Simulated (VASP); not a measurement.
# HPt4 in VASP: relaxation of the atoms with LDA

Aim: the relaxation of the atoms of HPt4 with LDA.

Everything below comes from runs of VASP 6.6.1. Logs are shortened: lines on timing, memory, paths and dates and some standing lists are left out, and cuts for length are marked.

## (1) The cell of the first run

The cell holds a slab with vacuum, 5 atoms: a = 2.761 Å, b = 2.761 Å, c = 24.188 Å, α = 90.00°, β = 90.00°, γ = 120.00°.

## (2) Relaxation of the atoms, LDA

INCAR reads:

```
SYSTEM = HPt4
PREC = Accurate ; ENCUT = 450
EDIFF = 1E-7 ; ISMEAR = -1
SIGMA = 0.1 ; LREAL = .False.
LASPH = .True. ; NELM = 120
ALGO = Normal ; ISIF = 2
LWAVE = .False. ; LCHARG = .False.
LDIPOL = .True. ; IDIPOL = 3
DIPOL = 0.5 0.5 0.511 ; GGA = CA
IBRION = 2 ; NSW = 45
EDIFFG = -0.05 ; GGA_COMPAT = .False.
NELMIN = 4 ; NELMDL = -8
```

KPOINTS reads:

```
regular mesh
0
Gamma
  7 7 1
  0 0 0
```

POSCAR reads:

```
HPt4
1.0
    2.7606660000      0.0000000000      0.0000000000
   -1.3803330000      2.3908070000      0.0000000000
    0.0000000000      0.0000000000     24.1882010000
Pt H
4 1
Selective dynamics
Direct
    0.6666666667      0.3333333333      0.4194634814  F F F
    0.3333333333      0.6666666667      0.3204041508  F F F
    0.6666666667      0.3333333333      0.6175821426  F F F
    0.3333333333      0.6666666667      0.5185228120  F F F
    1.1666666667      0.3333333333      0.6795958492  T T T
```

Potentials or basis: VASP PAW LDA potentials, release 64 (Pt, H).

Command:

```bash
cat potpaw_LDA.64/Pt/POTCAR potpaw_LDA.64/H/POTCAR > POTCAR
mpirun -np 1 vasp_std > vasp.out
```

OUTCAR:

```text
SYSTEM = HPt4
   PREC = Accurate
   ENCUT = 450
   EDIFF = 1E-7
   ISMEAR = -1
   LREAL = .False.
   LASPH = .True.
   NELM = 120
   ISIF = 2
   GGA = CA
   IBRION = 2
   NSW = 45
   EDIFFG = -0.05
   NELMIN = 4
   NELMDL = -8

 ion  position               nearest neighbor table
   1  0.667  0.333  0.419-   2 2.88   4 2.88   2 2.88   4 2.88   2 2.88   4 2.88
   2  0.333  0.667  0.320-   1 2.88   1 2.88   1 2.88
   3  0.667  0.333  0.618-   5 2.04   5 2.04   4 2.88   4 2.88   4 2.88
   4  0.333  0.667  0.519-   1 2.88   3 2.88   1 2.88   3 2.88   1 2.88   3 2.88
   5  0.167  0.333  0.680-   3 2.04   3 2.04

  LATTYP: Found a hexagonal cell.
 ALAT       =     2.7606660000
 C/A-ratio  =     8.7617266993

  Lattice vectors:

 A1 = (   2.7606660000,   0.0000000000,   0.0000000000)
 A2 = (  -1.3803330000,   2.3908070000,   0.0000000000)
 A3 = (   0.0000000000,   0.0000000000,  24.1882010000)

Analysis of symmetry for initial positions (statically):
=====================================================================
 Subroutine PRICEL returns:
 Original cell was already a primitive cell.

 Routine SETGRP: Setting up the symmetry group for a
 hexagonal supercell.

 Subroutine GETGRP returns: Found  2 space group operations
 (whereof  2 operations were pure point group operations)
 out of a pool of 24 trial point group operations.

The static configuration has the point symmetry C_1h.

Analysis of symmetry for dynamics (positions and initial velocities):
=====================================================================
 Subroutine PRICEL returns:
 Original cell was already a primitive cell.

 Routine SETGRP: Setting up the symmetry group for a
 hexagonal supercell.

 Subroutine GETGRP returns: Found  2 space group operations
 (whereof  2 operations were pure point group operations)
 out of a pool of 24 trial point group operations.

The dynamic configuration has the point symmetry C_1h.

Analysis of constrained symmetry for selective dynamics:
=====================================================================
 Subroutine PRICEL returns:
 Original cell was already a primitive cell.

 Routine SETGRP: Setting up the symmetry group for a
 hexagonal supercell.

 Subroutine GETGRP returns: Found  2 space group operations
 (whereof  2 operations were pure point group operations)
 out of a pool of 24 trial point group operations.

The constrained configuration has the point symmetry C_1h.

 Subroutine INISYM returns: Found  2 space group operations
 (whereof  2 operations are pure point group operations),
 and found     1 'primitive' translations

----------------------------------------------------------------------------------------

                                     Primitive cell

  volume of cell :     159.6474

  direct lattice vectors                    reciprocal lattice vectors
     2.760666000  0.000000000  0.000000000     0.362231433  0.209134405  0.000000000
    -1.380333000  2.390807000  0.000000000     0.000000000  0.418268810  0.000000000
     0.000000000  0.000000000 24.188201000     0.000000000  0.000000000  0.041342471

  length of vectors
     2.760666000  2.760666098 24.188201000     0.418268825  0.418268810  0.041342471

  position of ions in fractional coordinates (direct lattice)
     0.666666667  0.333333333  0.419463481
     0.333333333  0.666666667  0.320404151
     0.666666667  0.333333333  0.617582143
     0.333333333  0.666666667  0.518522812
     0.166666667  0.333333333  0.679595849

  ion indices of the primitive-cell ions
   primitive index   ion index
                 1           1
                 2           2
                 3           3
                 4           4
                 5           5

----------------------------------------------------------------------------------------

 KPOINTS: regular mesh

Automatic generation of k-mesh.
 Grid dimensions read from file:
 generate k-points for:    7    7    1

 Generating k-lattice:

  Cartesian coordinates                     Fractional coordinates (reciprocal lattice)
     0.051747348  0.029876344  0.000000000     0.142857143  0.000000000  0.000000000
     0.000000000  0.059752687  0.000000000     0.000000000  0.142857143  0.000000000
     0.000000000  0.000000000  0.041342471     0.000000000  0.000000000  1.000000000

  Length of vectors
     0.059752689  0.059752687  0.041342471

  Shift w.r.t. Gamma in fractional coordinates (k-lattice)
     0.000000000  0.000000000  0.000000000

 Subroutine IBZKPT returns following result:
 ===========================================

 Found     16 irreducible k-points:

 Following reciprocal coordinates:
            Coordinates               Weight
  0.000000  0.000000  0.000000      1.000000
  0.142857  0.000000  0.000000      4.000000
  0.000000  0.142857  0.000000      2.000000
  0.285714 -0.000000  0.000000      4.000000
  0.000000  0.285714  0.000000      2.000000
  0.428571  0.000000  0.000000      4.000000
[... 8 lines left out ...]
  0.285714  0.285714  0.000000      4.000000
  0.428571  0.285714  0.000000      2.000000
   k-points           NKPTS =     16   k-points in BZ     NKDIM =     16   number of bands    NBANDS=     24
   number of dos      NEDOS =    301   number of ions     NIONS =      5
   total plane-waves  NPLWV =  67200
   dimension x,y,z NGX =    20 NGY =   20 NGZ =  168
   dimension x,y,z NGXF=    40 NGYF=   40 NGZF=  336
   ions per type =               4   1
   NGX,Y,Z   is equivalent  to a cutoff of  12.04, 12.04, 11.55 a.u.
   NGXF,Y,Z  is equivalent  to a cutoff of  24.09, 24.09, 23.09 a.u.
 SYSTEM =  HPt4
   PREC   = accura    normal or accurate (medium, high low for compatibility)
   ISTART =      0    job   : 0-new  1-cont  2-samecut
   ICHARG =      2    charge: 1-file 2-atom 10-const
   ISPIN  =      1    spin polarized calculation?
   LNONCOLLINEAR =      F non collinear calculations
   LSORBIT =      F    spin-orbit coupling
   LASPH  =      T    aspherical Exc in radial PAW
   ENCUT  =  450.0 eV  33.07 Ry    5.75 a.u.   4.78  4.78 41.84*2*pi/ulx,y,z
   NELM   =    120;   NELMIN=  4; NELMDL= -8     # of ELM steps
   EDIFF  = 0.1E-06   stopping-criterion for ELM
   LREAL  =      F    real-space projection
   EDIFFG = -.5E-01   stopping-criterion for IOM
   NSW    =     45    number of steps for IOM
   IBRION =      2    ionic relax: 0-MD 1-quasi-New 2-CG
   NFREE  =      1    steps in history (QN), initial steepest desc. (CG)
   ISIF   =      2    stress and relaxation
   ISYM   =      2    0-nonsym 1-usesym 2-fastsym
   POTIM  = 0.5000    time-step for ionic-motion
   TEBEG  =    0.0;   TEEND  =   0.0 temperature during run
   PSTRESS=    0.0 pullay stress
   NELECT =      41.0000    total number of electrons
   NUPDOWN=      -1.0000    fix difference up-down
   EMIN   =  10.00;   EMAX   =-10.00  energy-range for DOS
   EFERMI =   0.00;   METHOD = LEGACY
   ISMEAR =    -1;   SIGMA  =   0.10  broadening in eV -4-tet -1-fermi 0-gaus
   EFERMI_NEDOS =   21; number of points for ismear=-14 and -15
   IALGO  =     38    algorithm
   IMIX   =      4    mixing-type and parameters
     AMIX     =   0.40;   BMIX     =  1.00
     AMIX_MAG =   1.60;   BMIX_MAG =  1.00
  volume/ion in A,a.u.               =      31.93       215.47
  Fermi-wavevector in a.u.,A,eV,Ry     =   1.040596  1.966441 14.732932  1.082840
  Thomas-Fermi vector in A             =   2.175179
   LORBIT       =      0    0 simple, 1 ext, 2 COOP (PROOUT), +10 PAW based schemes
   GGA     = CA    functional components
   LHFCALC =     F    Hartree Fock is set to
   AEXX    =    0.0000 exact exchange contribution
   IVDW    =     0    specifies the selected vdW correction
   LEPSILON=     F    determine dielectric tensor
   LRPA    =     F    only Hartree local field effects (RPA)
 conjugate gradient relaxation of ions
 non-spin polarized calculation
  energy-cutoff  :      450.00
  volume of cell :      159.65
 maximum number of plane-waves:      3478
   NGX =  9   NGY =  9   NGZ = 83

--------------------------------------- Ionic step        1  -------------------------------------------

 number of electron      40.9999998 magnetization

 Free energy of the ion-electron system (eV)
  ---------------------------------------------------
  ext. energy  EPLUGINS =         0.00000000
  ---------------------------------------------------
  free energy    TOTEN  =       -31.72016200 eV

  energy without entropy =      -31.49537204  energy(sigma->0) =      -31.60776702

------------------------ aborting loop because EDIFF is reached ----------------------------------------

  FORCE on cell =-STRESS in cart. coord.  units (eV):
  Direction    XX          YY          ZZ          XY          YZ          ZX
  --------------------------------------------------------------------------------------
  -------------------------------------------------------------------------------------
  Total       -9.9105174     -7.4980008     -6.7590223      0.0000000      0.2520143      0.0000000
  in kB      -99.4591983    -75.2478526    -67.8316694      0.0000000      2.5291451      0.0000000
  external PRESSURE =     -80.8462401 kB  Pullay stress =       0.0000000 kB
[... 59 lines left out ...]
  FREE ENERGIE OF THE ION-ELECTRON SYSTEM (eV)
  ---------------------------------------------------
  free  energy   TOTEN  =       -31.9253386824 eV

  energy  without entropy=      -31.7006545077  energy(sigma->0) =      -31.81299660

 dipolmoment           0.000000      0.000000      0.046983 electrons x Angstroem

--------------------------------------- Ionic step        3  -------------------------------------------

 number of electron      40.9999999 magnetization

------------------------ aborting loop because EDIFF is reached ----------------------------------------
[... 34 lines left out ...]
--------------------------------------- Ionic step        4  -------------------------------------------

 number of electron      40.9999998 magnetization

 dipolmoment           0.000000      0.000000     -0.024239 electrons x Angstroem

 Free energy of the ion-electron system (eV)
  ---------------------------------------------------
  ext. energy  EPLUGINS =         0.00000000
  ---------------------------------------------------
  free energy    TOTEN  =       -32.24829526 eV

  energy without entropy =      -32.02275641  energy(sigma->0) =      -32.13552584

 E-fermi :   0.7118     XC(G=0):  -6.1693

 val. band max:        0.7012054494   @ k =   0.2857   0.1429   0.0000
 cond. band min:       0.7434181646   @ k =   0.4286   0.1429   0.0000
 fundamental gap:      0.0422127152
 Fermi energy:         0.7118250253

 k-point     1 :       0.0000    0.0000    0.0000
  band No.  band energies     occupation
      1      -9.1370      2.00000
      2      -8.1860      2.00000
      3      -6.9984      2.00000
      4      -6.2938      2.00000
      5      -3.9330      2.00000
      6      -3.3121      2.00000
[... 421 lines left out ...]
     23       4.8757      0.00000
     24       5.7513      0.00000

------------------------ aborting loop because EDIFF is reached ----------------------------------------

 vacuum level on the upper side and lower side of the slab       (xc-potential included)        -0.444         0.204

  FORCE on cell =-STRESS in cart. coord.  units (eV):
  Direction    XX          YY          ZZ          XY          YZ          ZX
  --------------------------------------------------------------------------------------
  -------------------------------------------------------------------------------------
  Total       -7.4890830     -6.8351309     -3.0616824      0.0000000      0.1152289      0.0000000
  in kB      -75.1583563    -68.5954750    -30.7261941      0.0000000      1.1564051      0.0000000
  external PRESSURE =     -58.1600085 kB  Pullay stress =       0.0000000 kB
[... 20 lines left out ...]
  FREE ENERGIE OF THE ION-ELECTRON SYSTEM (eV)
  ---------------------------------------------------
  free  energy   TOTEN  =       -32.2482952577 eV

  energy  without entropy=      -32.0227564144  energy(sigma->0) =      -32.13552584

 reached required accuracy - stopping structural energy minimisation

 vacuum level on the upper side and lower side of the slab         6.041         6.701
```

Run time: 8.5 min. Hardware: 1 thread of Intel Xeon 8259CL, shared host; peak memory 0.23 GiB.

What came out:

* Free energy: -32.2483 eV
* Energy gained by relaxing: 105.6 meV/atom
* Ionic steps: 4

The path:
```
step  energy change (eV)  largest force on free atoms (eV/Å)  pressure (GPa)
   1              0.0000                              2.1364           -8.08
   2             -0.2052                              1.8224           -7.71
   3             -0.5278                              0.0805           -5.92
   4             -0.5281                              0.0399           -5.82
```

Final structure:
```yaml
crystal:
  lattice:
    - [2.76067, 0.00000, 0.00000]
    - [-1.38033, 2.39081, 0.00000]
    - [0.00000, 0.00000, 24.18820]
  atoms:
    - { symbol: Pt, position: [0.66667, 0.33333, 0.41946] }
    - { symbol: Pt, position: [0.33333, 0.66667, 0.32040] }
    - { symbol: Pt, position: [0.66667, 0.33333, 0.61758] }
    - { symbol: Pt, position: [0.33333, 0.66667, 0.51852] }
    - { symbol: H, position: [0.16572, 0.33144, 0.66201] }
```

Caveat: the k points lie up to 0.38 Å⁻¹ apart; the highest band isn't always empty, so the run may have too few bands; spin-orbit coupling is left out, which moves the levels of the heavy elements.

A closer look at the VASP input:

There is a warning in the output of the VASP run above:

```
Your highest band is occupied at some k-points! Unless you are
performing a calculation for an insulator or semiconductor, without
unoccupied bands, you have included TOO FEW BANDS!! Please increase
the parameter NBANDS in file INCAR to ensure that the highest band
is unoccupied at all k-points. It is always recommended to include
a few unoccupied bands to accelerate the convergence of
molecular-dynamics runs (even for insulators or semiconductors),
since the presence of unoccupied bands improves wavefunction
prediction and helps to suppress 'band-crossings'.
```

With 24 bands the highest one wasn't always empty. A run without an empty band can't tell whether further states should be occupied, and if they should, its results are off.

The run was repeated with this line in the INCAR, all else as before:

```
NBANDS = 34
```

The warning no longer appears.

|  | first run | second run |
| --- | --- | --- |
| energy per atom, σ → 0 (eV) | -6.4271 | -6.4270 |
| pressure (GPa) | -5.82 | -5.85 |

Here the values hardly move, which could only be known by checking.

Both runs used VASP 6.6.1, the later one in a build with local bug fixes. The second took 192 s on one core of an Intel Xeon 6975P-C, on a shared host.
